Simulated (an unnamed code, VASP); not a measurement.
# Cross-check of SnTe2 between VASP and the unnamed code, part 2 of 2

One calculation is typed for both programs; each brings its own data sets. How far apart do they land? The cell is taken from a series of runs on this material, whose earlier steps may have relaxed, scaled, displaced or heated it; both programs get it as it stands.

VASP 6.6.1 and the unnamed code.

So far: Set-up; VASP: zone-centre phonons, PBE.

## (3) the unnamed code: zone-centre phonons, PBE

Level of this step: the unnamed code beside VASP: Kohn-Sham DFT, plane waves, PBE (unnamed code).

The unnamed code runs on its PAW soft_1 files.

The same cell, functional, mesh and smearing now go to the unnamed code, which takes its cutoff from its data sets.

input.yaml reads:

```yaml
crystal:
  lattice:
    - [3.9922915692, 0.0, 0.0]
    - [-1.9961457846, 3.2927865887, 0.0]
    - [0.0, 0.0, 32.41096548]
  atoms:
    - { symbol: Sn, position: [0.3288987345, 0.6577974691, 0.3085375537] }
    - { symbol: Te, position: [0.668883966, 0.3377679321, 0.3732049011] }
    - { symbol: Te, position: [0.668883966, 0.3377679321, 0.2438702063] }
  periodic: [true, true, false]
kpoints:
  mp_grid: { grid: [12, 12, 1] }
hamiltonian:
  xc: pbe
  pseudopotentials: { kind: paw, paw: { folder: soft_1 } }
scf:
  occupations: { method: methfessel_paxton, width: 0.2 }
output:
  eigenvalues: true
phonons:
  method: dfpt
```

Run with:

```bash
$ dft run input.yaml --threads 4 --pin off --max-ram 16384MiB --backend cpu --events-out ev --progress --plain --runs-dir out
```

Numbers of over 12 decimals in the logs are rounded to 6 here.

Output:

```text
Warning: crystal.symmetry: narrowed to the stabiliser of the run's FFT grids — unitary ops 4 → 2. A phonons.method: dfpt run fills in the rows of the dynamical matrix that it does not solve by its symmetry operations, which is exact only for operations that map its FFT grids onto themselves: filled in by any other, the frequencies could depend on the order in which like atoms are typed, or, by more than the grids' own error, on where the crystal sits among the grids' points. Excluded: 2 operations. The run can therefore solve more perturbations, solve them on more k-points, or both, and cost more. [rest of the remark cut]
Engine: dft, aarch64-unknown-linux-gnu
Pseudopotentials: kind: paw
Pseudopotential: Sn, paw, valence charge 14, recommended cutoff 420 eV (normal), soft_1/Sn.paw
Pseudopotential: Te, paw, valence charge 16, recommended cutoff 420 eV (normal), soft_1/Te.paw
Functional definition: PBE
  parameter kappa = 0.804
  parameter beta = 0.066725
  exchange = pbe_x(kappa = kappa, mu = beta*pi^2/3)
  correlation = pbe_c(beta = beta)
Crystal: 3 atoms, lattice volume = 426.067 Å³
Basis set: ecut = 420 eV, 8401 PW (Γ), exchange–correlation on 54×54×450 points (8 copies of the dense FFT grid, shifted against one another)
Bands: 28, of which v1, the nominal top of the filled ones, is band 23 counted from 1 (22 counted from 0)
Symmetry: 4 space group operations
k-points: 43 of 144 (irreducible under 2 space group operations, time reversal used)
Non-local potential: Sn, projectors of the file, l = 0: 2, l = 1: 2, l = 2: 2, l = 3: 1
Non-local potential: Te, projectors of the file, l = 0: 2, l = 1: 2, l = 2: 2, l = 3: 1
PAW form: soft (Blöchl's): semilocal exchange-correlation on the pseudo side does not see the compensation charge
PAW one-centre angular grid: Sn, 590 points (default); XC on 64 Gauss nodes
PAW one-centre angular grid: Te, 590 points (default); XC on 64 Gauss nodes
Initial density: superposition of atomic densities (neutral atoms: chi_scale 0, normalization atom)
Initial wavefunctions: pseudopotential atomic-orbital guess
Functional: x = pbe(κ = 0.804, μ = 0.219515), c = pbe(β = 0.066725)
iter 1 solved again at ethr=5.19e-4 eV; its pass at ethr=3.10e-3 eV (dr2=2.39e-1 eV) is discarded
SCF iter   1: F=—  HF=-19984.105211 eV  |F-HF|=—  |Δ(HF+E_count)|=         —  Δρ=6.34e-3  dr2=2.41e-1  ethr=5.19e-4  ⟨swp⟩=2.1  Hψ=10069  notcnv=0
preconditioner: auto → LDOS  [metal: Δε(μ)=0.036 eV  Ē_g=7.995 eV  σ=0.200 eV  W_gap=0.15  n_scr=38 (ndim 8)  ℏωp=7.2 eV  f_vac=0.738  D(μ)=2.83/eV (n_scr^D=10)  β→1.0]
SCF iter   2: F=—  HF=-19984.051540 eV  |F-HF|=—  |Δ(HF+E_count)|=   5.37e-2  S|Δr|=    0.00e0  Δρ=2.22e-3  dr2=3.08e-2  ethr=5.19e-4  ⟨swp⟩=3.6  Hψ=2482  notcnv=0
SCF iter   3: F=—  HF=-19984.056231 eV  |F-HF|=—  |Δ(HF+E_count)|=   4.69e-3  S|Δr|=    0.00e0  Δρ=1.11e-3  dr2=9.52e-3  ethr=6.70e-5  ⟨swp⟩=2.9  Hψ=2588  notcnv=0
SCF iter   4: F=—  HF=-19984.053004 eV  |F-HF|=—  |Δ(HF+E_count)|=   3.23e-3  S|Δr|=    0.00e0  Δρ=2.63e-4  dr2=3.91e-4  ethr=2.07e-5  ⟨swp⟩=3.0  Hψ=2540  notcnv=0  defer=5
SCF iter   5: F=—  HF=-19984.052960 eV  |F-HF|=—  |Δ(HF+E_count)|=   4.41e-5  S|Δr|=    0.00e0  Δρ=4.40e-5  dr2=6.79e-6  ethr=8.49e-7  ⟨swp⟩=3.3  Hψ=2731  notcnv=0  defer=5
SCF iter   6: F=—  HF=-19984.052963 eV  |F-HF|=—  |Δ(HF+E_count)|=   3.43e-6  S|Δr|=    0.00e0  Δρ=1.40e-5  dr2=1.25e-6  ethr=1.48e-8  ⟨swp⟩=3.2  Hψ=2504  notcnv=0  defer=5
SCF iter   7: F=—  HF=-19984.052953 eV  |F-HF|=—  |Δ(HF+E_count)|=   9.95e-6  S|Δr|=    0.00e0  Δρ=3.10e-6  dr2=3.03e-8  ethr=2.73e-9  ⟨swp⟩=2.8  Hψ=2002  notcnv=0  defer=4
SCF iter   8: F=—  HF=-19984.052954 eV  |F-HF|=—  |Δ(HF+E_count)|=   1.94e-7  S|Δr|=    0.00e0  Δρ=7.04e-7  dr2=2.07e-9  ethr=6.59e-11  ⟨swp⟩=3.3  Hψ=2253  notcnv=0  defer=4
SCF iter   9: F=—  HF=-19984.052954 eV  |F-HF|=—  |Δ(HF+E_count)|=   4.51e-9  S|Δr|=    0.00e0  Δρ=2.20e-7  dr2=1.55e-10  ethr=4.51e-12  ⟨swp⟩=3.4  Hψ=2454  notcnv=0  defer=4
SCF iter  10: F=—  HF=-19984.052954 eV  |F-HF|=—  |Δ(HF+E_count)|=  6.77e-10  S|Δr|=    0.00e0  Δρ=5.62e-8  dr2=1.56e-11  ethr=1.00e-12  ⟨swp⟩=2.2  Hψ=1841  notcnv=0  defer=4
SCF iter  11: F=-19984.052954 eV  HF=-19984.052954 eV  |F-HF|=4.37e-11  |Δ(HF+E_count)|=   1.45e-9  S|Δr|=    0.00e0  Δρ=1.62e-8  dr2=1.43e-12  ethr=1.00e-12  ⟨swp⟩=15.6  Hψ=8804  notcnv=0
SCF 1 converged in 11 iterations: F = -19984.052954 eV  dr2 = 1.43e-12
  greatest PAW one-centre occupation: 0.998 electrons in one spin orbital (limit 2), on the Te atom at site 1 (counted from 0), in its partial waves of l = 2
DFPT response loops at Γ: preconditioner auto → none (partly filled bands, converged f_vac=0.741); β = 0.50; Broyden in place of MSR1
SCF converged after 11 iterations
Stability not checked: this state was not tested for a lower state beside it, because cold or Methfessel-Paxton smearing, or corrected tetrahedra, fill the levels in a way that the test cannot read (fill_not_monotonic; see scf.lower_state_search)
Free energy (F): -19984.052954 eV
Harris-Foulkes:  -19984.052954 eV  (|F-HF|=4.37e-11)
Internal energy: -19984.054118 eV  (E = F + TS)
E sigma→0 (E₀):  -19984.053245 eV
Entropy (-TS):   0.001164 eV (0.388 meV/atom)
Fermi energy:    -5.227807 eV
--- Per-component energies (eV) ---
  E_band       = -1252.754665
  E_kinetic    = 508.531331
  E_local      = -91831.440488  (includes V_loc(G=0)·N_el)
  E_nonlocal   = 275.137046
  E_hartree    = 45593.718078
  E_xc         = -369.020739
  E_vxc        = -281.497567  (∫ρ·V_xc dr)
  E_paw        = -13709.248461  (= ΣΔE_a)
  E_vpaw       = -1110.921718  (= ΣTr[D̂ρ^β])
  E_aug_tail   = 0.000467  (compensation charges beyond the density's cutoff)
  E_ewald      = 39548.268649
  E_smearing   = 0.001164  (= −TS)
  E_closure    = 0.000000  (closes the sum)
  Σ components = -19984.052954   (vs F -19984.052954, Δ=0.00e0)
--- Band table (eV; the first three rows and the last of 43) ---
  k-point 0: bands = [... 19 lower, -4.9858, -4.6376, -4.5121, -4.3919, -4.1284, -1.4387 (-1.4386°), -1.3034 (-1.3035°), -1.1491, ... 1 higher]
  k-point 1: bands = [... 19 lower, -5.4950, -5.1699, -4.6677, -4.4988, -4.0744, -1.5923 (-1.5923°), -1.3281 (-1.3281°), -1.0085, ... 1 higher]
  k-point 2: bands = [... 19 lower, -6.6214, -5.7099, -5.5908, -4.7658, -4.0727, -2.2532, -1.1886 (-1.1886°), -0.7146, ... 1 higher]
  k-point 42: bands = [... 19 lower, -8.2373, -8.1435, -6.7780, -5.9379, -5.1302, -3.2375, -1.0589, -0.9654, ... 1 higher]
  ° read free of the cell's end (the report's vacuum.weakly_bound_levels)
--- Phonons (Γ-DFPT): 9 representative perturbations + reference, on 43 of 144 k-points (Σ response iterations 35) ---
  ASR residual: 2.305e-4 → 0.000e0 eV/Å²; symmetrization residual: 9.139e-5 eV/Å²
  The last average, over the group as it would stand without the narrowing to the FFT grids, took up to 1.242e-5 eV/Å² of the zone centre's force constants
  ASR residual per site (eV/Å²): 2.30e-4 6.59e-5 4.76e-5
  Γ frequencies (cm⁻¹): 0.00 0.00 0.00 47.91 48.99 82.07 82.88 85.64 89.58
  non-analytic LO–TO correction: not included (Born effective charges unavailable; polar crystals: no LO–TO splitting at Γ)
```

Elapsed: 2.6 min, on 4 threads of Arm Neoverse V1, shared host; peak memory 2 GiB.

## (4) Comparison

Known differences besides the potentials themselves: the unnamed code cuts the interaction across the vacuum, VASP repeats the sheet with a dipole correction (LDIPOL); the data sets hold 46 valence electrons in the unnamed code (on its PAW soft_1 files) and 26 in VASP; the cutoff is 420 eV in the unnamed code and 500 eV in VASP. Total energies have different zeros and are not compared.

Both answers:

```tsv
quantity	unnamed code	VASP	difference
frequency 1 of the sorted lists (cm⁻¹)	0.0	-65.8	+65.8
```

That frequency is where the two lists differ most. Here are all the zone-centre modes by rising frequency (cm⁻¹; imaginary ones negative). Three are rigid translations and should lie at zero:

```tsv
program	modes
unnamed code	0.0, 0.0, 0.0, 47.9, 49.0, 82.1, 82.9, 85.6, 89.6
VASP	-65.8, 0.0, 0.0, 48.0, 49.1, 82.4, 83.2, 85.2, 85.7
```

Not compared: the zone-centre modes one by one (VASP has an acoustic mode far from zero). Where the cell holds vacuum, a pressure given here is an average over it and none of the material.

## (5) Summary of results

| Property | Result |
| --- | --- |
| difference in frequency 1 of the sorted lists (zone-centre phonons, PBE) | 66 cm⁻¹ |

The difference in frequency 1 of the sorted lists is 66 cm⁻¹ (zone-centre phonons, PBE). The data sets hold unlike numbers of valence electrons (46 in the unnamed code and 26 in VASP), so part of the differences may come from the potentials. What causes the difference of the zone-centre phonons, PBE pair stays open here. How closely two codes agree says nothing of how well the functional describes the real material.

## Correction: the dipole correction in a response run

This part doesn't show the input or log of the run discussed here.

The input of VASP's phonon run of SnTe2 at PBE combines linear response (IBRION = 8) with the dipole correction (LDIPOL). VASP doesn't warn of that, but in this version the combination can spoil the modes that move atoms along the normal. The modes show it: a free slab can be moved in any direction at no cost, so three of them must be zero, yet only two lie within 10 cm⁻¹ of zero.

The rerun leaves the dipole correction out. Changes to INCAR:

```diff
-LDIPOL = .TRUE.
-IDIPOL = 3
-DIPOL = 0.5 0.5 0.309
-LVHAR = .TRUE.
-KPAR = 2
+KPAR = 16
```

KPAR shares the k points among the ranks. The runs of the test:

| run | LDIPOL |
| --- | --- |
| first run | on |
| rerun | off |
| finite displacements | on |

The modes in cm⁻¹, with imaginary ones negative and each column sorted, so that a row need not be the same vibration throughout:

| no. | first run | rerun | finite displacements | unnamed code, unchanged |
| --- | --- | --- | --- | --- |
| 1 | -65.8 | -0.3 | -0.2 | 0.0 |
| 2 | 0.0 | 0.0 | 0.0 | 0.0 |
| 3 | 0.0 | 0.0 | 0.0 | 0.0 |
| 4 | 48.0 | 48.0 | 47.9 | 47.9 |
| 5 | 49.1 | 49.1 | 49.0 | 49.0 |
| 6 | 82.4 | 82.3 | 82.4 | 82.1 |
| 7 | 83.2 | 83.2 | 83.2 | 82.9 |
| 8 | 85.2 | 85.7 | 85.8 | 85.6 |
| 9 | 85.7 | 90.9 | 90.5 | 89.6 |

Finite displacements (IBRION = 6) are an independent check, and do work with the dipole correction. Row by row, the rerun and that check differ by at most 0.5 cm⁻¹. The first run was on 2 MPI ranks of AMD EPYC 7R43 (Zen 3), shared host. The new runs used another build of VASP 6.6.1, on 16 MPI ranks of AMD EPYC (Zen 3) in a virtual machine, shared host.

Row by row, the first run and the rerun differ most at no. 1 (-65.8 against -0.3 cm⁻¹) and no. 9 (85.7 against 90.9 cm⁻¹). Row by row, the rerun and the unnamed code differ by at most 1.3 cm⁻¹. These values supersede the first ones. Other numbers and conclusions above still rest on the first settings, and may be off too.

[Lines on the potential files, build, host, timing and source positions are cut from VASP's logs without a mark.]

[Logs are printed without paths, hosts, clocks, repeated set-up lines and the standing remarks that a program may print on its own settings, such as how far it seeks lower states.]

[Hosts, paths, dates, database ids (printed as entryN), source tags and the programs' standing remarks are cut or masked in the printed files.]

[VASP runs that did not converge can be left out without a line of their own.]
